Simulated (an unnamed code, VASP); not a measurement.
# SiO2: VASP beside the unnamed code, part 2 of 2

Aim: how closely do two programs agree when they are given the same cell, functional and k mesh? The cell is taken from a series of runs on this material, whose earlier steps may have relaxed, scaled, displaced or heated it; both programs get it as it stands.

VASP 6.6.1 and the unnamed code.

So far: The starting structure; VASP: G0W0 gap, LDA.

## Step 3: unnamed code: G0W0 gap, LDA

Level of this step: the unnamed code beside VASP: G0W0 on Kohn-Sham DFT, plane waves, LDA (unnamed code).

The unnamed code runs on its PAW soft_1 files.

The same cell, functional (in two slightly different forms) and mesh now go to the unnamed code, which takes its cutoff from its data sets.

input.yaml reads:

```yaml
crystal:
  lattice:
    - [-2.326569, 2.326569, 3.66912]
    - [2.326569, -2.326569, 3.66912]
    - [2.326569, 2.326569, -3.66912]
  atoms:
    - { symbol: Si, position: [0.0, 0.0, 0.0] }
    - { symbol: Si, position: [0.75, 0.25, 0.5] }
    - { symbol: O, position: [1.0098795116, 0.625, 0.8848795116] }
    - { symbol: O, position: [0.375, 0.2598795116, 0.3848795116] }
    - { symbol: O, position: [0.7401204884, 0.125, 0.1151204884] }
    - { symbol: O, position: [0.875, -0.0098795116, 0.6151204884] }
kpoints:
  mp_grid: { grid: [4, 4, 4] }
hamiltonian:
  xc: lda
  pseudopotentials: { kind: paw, paw: { folder: soft_1 }, xc_functional: pbe }
scf:
  occupations: { method: fixed }
gw:
  n_empty_bands: 317
  ecut_chi: 140
  qp_bands: [v2, c2]
  qp_kpoints: band_edges
  screening: { model: contour_deformation }
```

The run is started by

```
$ dft run input.yaml --threads 3 --pin off --max-ram 92160MiB --backend cuda --events-out ev --progress --plain --runs-dir out --devices 1 --max-vram 13GiB
```

Numbers of over 12 decimals in the logs are rounded to 6 here.

The log of the run:

```text
GPUs: using 1 of 1 available (devices: 1).
Engine: dft, x86_64-unknown-linux-gnu
Pseudopotentials: kind: paw
Pseudopotential: Si, paw, valence charge 4, recommended cutoff 420 eV (normal), soft_1/Si.paw
Pseudopotential: O, paw, valence charge 6, recommended cutoff 420 eV (normal), soft_1/O.paw
Functional definition: SPW92
  exchange = slater_x
  correlation = pw_c
device memory: the entry about to start is reckoned to put 0.7 GiB on a device that reports 33.1 GiB free (of which the cap on the GPU budget leaves the run 13.0 GiB)
GPU FFT provider: cuFFT
GPU libraries: cuBLAS 13.8.2, cuFFT 12.4.0, cuSOLVER 12.3.4
Crystal: 6 atoms, lattice volume = 79.443 Å³
Basis set: ecut = 420 eV, 1557 PW (Γ)
Bands: 22, of which v1, the nominal top of the filled ones, is band 16 counted from 1 (15 counted from 0)
Symmetry: 8 space group operations
Space group: I-42d (ITA 122), of the structure as read, at distance tolerance 4.3e-5 Å
k-points: 13 of 64 (time reversal used)
Non-local potential: Si, projectors of the file, l = 0: 2, l = 1: 2, l = 2: 1
Non-local potential: O, projectors of the file, l = 0: 2, l = 1: 2, l = 2: 1
PAW form: soft (Blöchl's): semilocal exchange-correlation on the pseudo side does not see the compensation charge
PAW frozen core: Si, regenerated for the run's functional, and the local potential with it (the file was generated under x = pbe(κ = 0.804, μ = 0.219515), c = pbe(β = 0.066725))
PAW frozen core: O, regenerated for the run's functional, and the local potential with it (the file was generated under x = pbe(κ = 0.804, μ = 0.219515), c = pbe(β = 0.066725))
PAW one-centre angular grid: Si, 110 points (default); XC on 64 Gauss nodes
PAW one-centre angular grid: O, 110 points (default); XC on 64 Gauss nodes
Initial density: superposition of atomic densities (chi_scale 0.1, normalization cell, long waves kept (reshape's long-wave potential 0.00 eV rms))
Initial wavefunctions: pseudopotential atomic-orbital guess
GPU buffer pool allocated for 46656 grid points (all kernels)
GPU transforms: local potential and band sums: pruned to the plane-wave sphere, on 36×36×36
Functional: x = slater, c = lda
SCF iter   1: F=—  HF=-3448.491354 eV  |F-HF|=—  |Δ(HF+E_count)|=         —  Δρ=1.22e-1  dr2=1.05e1  ethr=3.10e-3  ⟨swp⟩=4.9  Hψ=1438  notcnv=0  defer=45
preconditioner: auto → none  [insulator: Δε(μ)=7.560 eV  Ē_g=17.992 eV  n_scr=14 (ndim 8)  ℏωp=23.6 eV  f_vac=0.071  ε∞_Penn≈2.7]
SCF iter   2: F=—  HF=-3445.741555 eV  |F-HF|=—  |Δ(HF+E_count)|=    2.75e0  Δρ=6.38e-2  dr2=1.40e0  ethr=3.10e-3  ⟨swp⟩=3.8  Hψ=821  notcnv=0  defer=38
SCF iter   3: F=—  HF=-3445.343733 eV  |F-HF|=—  |Δ(HF+E_count)|=   3.98e-1  Δρ=1.91e-2  dr2=1.31e-1  ethr=3.10e-3  ⟨swp⟩=2.2  Hψ=578  notcnv=0  defer=36
SCF iter   4: F=—  HF=-3445.330678 eV  |F-HF|=—  |Δ(HF+E_count)|=   1.31e-2  Δρ=1.70e-3  dr2=9.56e-4  ethr=4.10e-4  ⟨swp⟩=2.3  Hψ=412  notcnv=0  defer=52
SCF iter   5: F=—  HF=-3445.330977 eV  |F-HF|=—  |Δ(HF+E_count)|=   2.99e-4  Δρ=2.62e-4  dr2=1.52e-5  ethr=2.99e-6  ⟨swp⟩=2.1  Hψ=486  notcnv=0  defer=52
SCF iter   6: F=—  HF=-3445.330989 eV  |F-HF|=—  |Δ(HF+E_count)|=   1.21e-5  Δρ=4.54e-5  dr2=1.10e-6  ethr=4.76e-8  ⟨swp⟩=2.8  Hψ=528  notcnv=0  defer=36
SCF iter   7: F=-3445.330989 eV  HF=-3445.330989 eV  |F-HF|=2.64e-11  |Δ(HF+E_count)|=   2.06e-7  Δρ=3.10e-6  dr2=2.86e-9  ethr=3.13e-10  ⟨swp⟩=11.8  Hψ=1489  notcnv=0
SCF 1 converged in 7 iterations: F = -3445.330989 eV  dr2 = 2.86e-9
  greatest PAW one-centre occupation: 0.857 electrons in one spin orbital (limit 2), on the O atom at site 5 (counted from 0), in its partial waves of l = 0
device memory: the entry about to start is reckoned to put 0.8 GiB on a device that reports 33.0 GiB free (of which the cap on the GPU budget leaves the run 13.0 GiB)
NSCF: frozen V_eff on 13 k-points, pencils in batches of 32, up to order 88
the band table was solved once the SCF had ended and its energy, with any forces and stress, was formed, with the checks that follow a solve (1524 applications of the Hamiltonian). They found nothing against the state; the energy, forces and stress were not computed again (output.eigenvalues in the input reference)
device memory: the entry about to start is reckoned to put 5.1 GiB on a device that reports 33.1 GiB free (of which the cap on the GPU budget leaves the run 13.0 GiB)
NSCF: frozen V_eff on 13 k-points
G₀W₀ screening: q 1/13
[... further progress lines ...]
device memory: the entry about to start is reckoned to put 0.4 GiB on a device that reports 33.7 GiB free (of which the cap on the GPU budget leaves the run 13.0 GiB)
NSCF: frozen V_eff on 1 k-points
device memory: the entry about to start is reckoned to put 0.4 GiB on a device that reports 33.7 GiB free (of which the cap on the GPU budget leaves the run 13.0 GiB)
NSCF: frozen V_eff on 1 k-points
SCF converged after 7 iterations
Free energy (F): -3445.330989 eV
Harris-Foulkes:  -3445.330989 eV  (|F-HF|=2.64e-11)
Internal energy: -3445.330989 eV  (E = F + TS)
E sigma→0 (E₀):  -3445.330989 eV
Fermi energy:    1.223978 eV
--- Per-component energies (eV) ---
  E_band       = -166.212280
  E_kinetic    = 775.070836
  E_local      = -2100.248722  (includes V_loc(G=0)·N_el)
  E_nonlocal   = 265.052044
  E_hartree    = 771.844623
  E_xc         = -395.998460
  E_vxc        = -461.402552  (∫ρ·V_xc dr)
  E_paw        = -1582.332694  (= ΣΔE_a)
  E_vpaw       = -188.375702  (= ΣTr[D̂ρ^β])
  E_aug_tail   = 0.003398  (compensation charges beyond the density's cutoff)
  E_ewald      = -1179.278362
  E_core_change = 0.556347  (= ΣΔE_core)
  E_smearing   = -0.000000  (= −TS)
  E_closure    = 0.000000  (closes the sum)
  Σ components = -3445.330989   (vs F -3445.330989, Δ=0.00e0)
--- Band table (eV; the first three rows and the last of 13) ---
  k-point 0: bands = [... 12 lower, 0.0384, 0.0987, 1.2240, 1.2240, 7.3456, 9.7459, 12.6347, 12.6347, ... 2 higher]
  k-point 1: bands = [... 12 lower, 0.0478, 0.4826, 1.1519, 1.1645, 8.7151, 10.6517, 11.7986, 12.3124, ... 2 higher]
  k-point 2: bands = [... 12 lower, 0.5879, 0.5879, 1.0717, 1.0717, 10.8854, 10.8854, 11.5533, 11.5533, ... 2 higher]
  k-point 12: bands = [... 12 lower, -0.2754, -0.2754, 1.1880, 1.1880, 10.3380, 10.3380, 10.6833, 10.6833, ... 2 higher]
--- G₀W₀: contour deformation, 6 samples at zero and on the imaginary axis and 2 off it, 64 q-points, 317 empty bands' worth ---
  eigenvalues of the whole cell's RPA ε∞ on this k-mesh (on a slab, of 1 + 4πα/V) = 2.2912, 2.2912, 2.3407; static W/v taken at q = 0 is 0.433380
  bands read: the sum over 333 bands ends inside a degenerate multiplet in 4 slots, whose members it reads at an even weight; the widest, k=2: bands 333 to 334 (counted from 1) at 1/2 each
  gw.qp_kpoints: band_edges: 13 of 13 stored k-points solved, in 1 pass; an edge of the gap read off the rows below is read off those points alone
    ik  band        ε_KS         Σx   Σc(E_QP)       V_xc       Z   E_QP_lin       E_QP  E_QP is
     0    15      1.2240   -26.3104     4.1128   -20.4677  0.8039    -0.5314    -0.5059  root
     0    16      1.2240   -26.3104     4.1128   -20.4677  0.8039    -0.5314    -0.5059  root
     0    17      7.3456    -7.3329    -3.4137   -12.2349  0.8674     8.8452     8.8339  root
     0    18      9.7459    -5.6822    -3.8937   -11.3515  0.8635    11.5400    11.5214  root
     1    15      1.1519   -26.3351     4.1304   -20.4700  0.8034    -0.6085    -0.5827  root
     1    16      1.1645   -26.4251     4.1170   -20.5889  0.8037    -0.5797    -0.5546  root
     1    17      8.7151    -8.1443    -3.4890   -13.2811  0.8592    10.3782    10.3630  root
     1    18     10.6517    -6.0868    -4.0514   -12.0235  0.8577    12.5599    12.5371  root
     2    15      1.0717   -26.6713     4.1305   -20.8277  0.8034    -0.6662    -0.6414  root
     2    16      1.0717   -26.6713     4.1305   -20.8277  0.8034    -0.6662    -0.6414  root
     2    17     10.8854    -7.3695    -3.7621   -12.9501  0.8533    12.7257    12.7038  root
     2    18     10.8854    -7.3695    -3.7621   -12.9501  0.8533    12.7257    12.7038  root
     3    15      1.1237   -26.1075     4.1060   -20.2581  0.8039    -0.6458    -0.6197  root
     3    16      1.1890   -26.4636     4.1242   -20.6200  0.8034    -0.5555    -0.5303  root
     3    17      8.3277    -7.8671    -3.4705   -12.9359  0.8619     9.9400     9.9261  root
     3    18     10.3789    -6.1358    -3.9530   -11.9329  0.8588    12.2443    12.2230  root
     4    15      0.9931   -26.4942     4.1339   -20.6337  0.8029    -0.7591    -0.7335  root
     4    16      1.0927   -26.3424     4.1277   -20.4811  0.8035    -0.6666    -0.6409  root
     4    17     10.0611    -8.2229    -3.7842   -13.8446  0.8531    11.9199    11.8986  root
     4    18     11.0344    -7.6237    -4.0611   -13.6540  0.8523    13.0296    13.0036  root
     5    15      1.0186   -25.8958     4.0937   -20.0474  0.8040    -0.7628    -0.7361  root
     5    16      1.0725   -26.6001     4.1262   -20.7642  0.8031    -0.6620    -0.6372  root
     5    17      9.8456    -8.6253    -3.9649   -14.4802  0.8520    11.7583    11.7356  root
     5    18     10.5195    -6.7262    -3.5849   -12.0235  0.8586    12.2503    12.2319  root
[...]
11    15      1.0342   -26.3452     4.1320   -20.4809  0.8030    -0.7238    -0.6979  root
    11    16      1.0342   -26.3452     4.1320   -20.4809  0.8030    -0.7238    -0.6979  root
    11    17     10.6359    -7.7223    -3.9563   -13.6233  0.8516    12.6054    12.5806  root
    11    18     10.6359    -7.7223    -3.9563   -13.6233  0.8516    12.6054    12.5806  root
    12    15      1.1880   -26.4871     4.1095   -20.6705  0.8036    -0.5437    -0.5190  root
    12    16      1.1880   -26.4871     4.1095   -20.6705  0.8036    -0.5437    -0.5190  root
    12    17     10.3380    -7.6068    -3.6606   -13.0529  0.8541    12.1437    12.1235  root
    12    18     10.3380    -7.6068    -3.6606   -13.0529  0.8541    12.1437    12.1235  root
```

Elapsed: 14 s, on 1 × NVIDIA H100 80GB HBM3 (shared by up to 6 runs) with 3 threads of AMD EPYC 7R13 (Zen 3), shared host; peak memory 1.3 GiB.

## Step 4: Side by side

Known differences besides the potentials themselves: the two LDA forms differ slightly; fixed occupations in the unnamed code, narrow Gaussian smearing in VASP; the cutoff is 420 eV in the unnamed code and 440 eV in VASP; VASP's log shows a relativistic correction to its local exchange, the unnamed code's none; the unnamed code integrates over frequency by contour deformation, VASP on a grid of NOMEGA points; the unnamed code's G0W0 levels solve the quasiparticle equation, VASP's are linearised. Total energies have different zeros and are not compared.

Both answers:

```csv
quantity,unnamed code,VASP,difference
G0W0 gap on the mesh (eV),9.34,9.32,+0.02
Kohn-Sham gap under it (eV),6.12,6.12,0.00
```

## Step 5: Summary of results

| Property | Result |
| --- | --- |
| difference in G0W0 gap on the mesh (G0W0 gap, LDA) | 0.016 eV |

What this shows: The difference in G0W0 gap on the mesh is 0.016 eV (G0W0 gap, LDA). How closely two codes agree says nothing of how well the functional describes the real material.

[Lines on the potential files, build, host, timing and source positions are cut from VASP's logs without a mark.]

[Logs are printed without paths, hosts, clocks, repeated set-up lines and the standing remarks that a program may print on its own settings, such as how far it seeks lower states.]

[Hosts, paths, dates, database ids (printed as entryN), source tags and the programs' standing remarks are cut or masked in the printed files.]
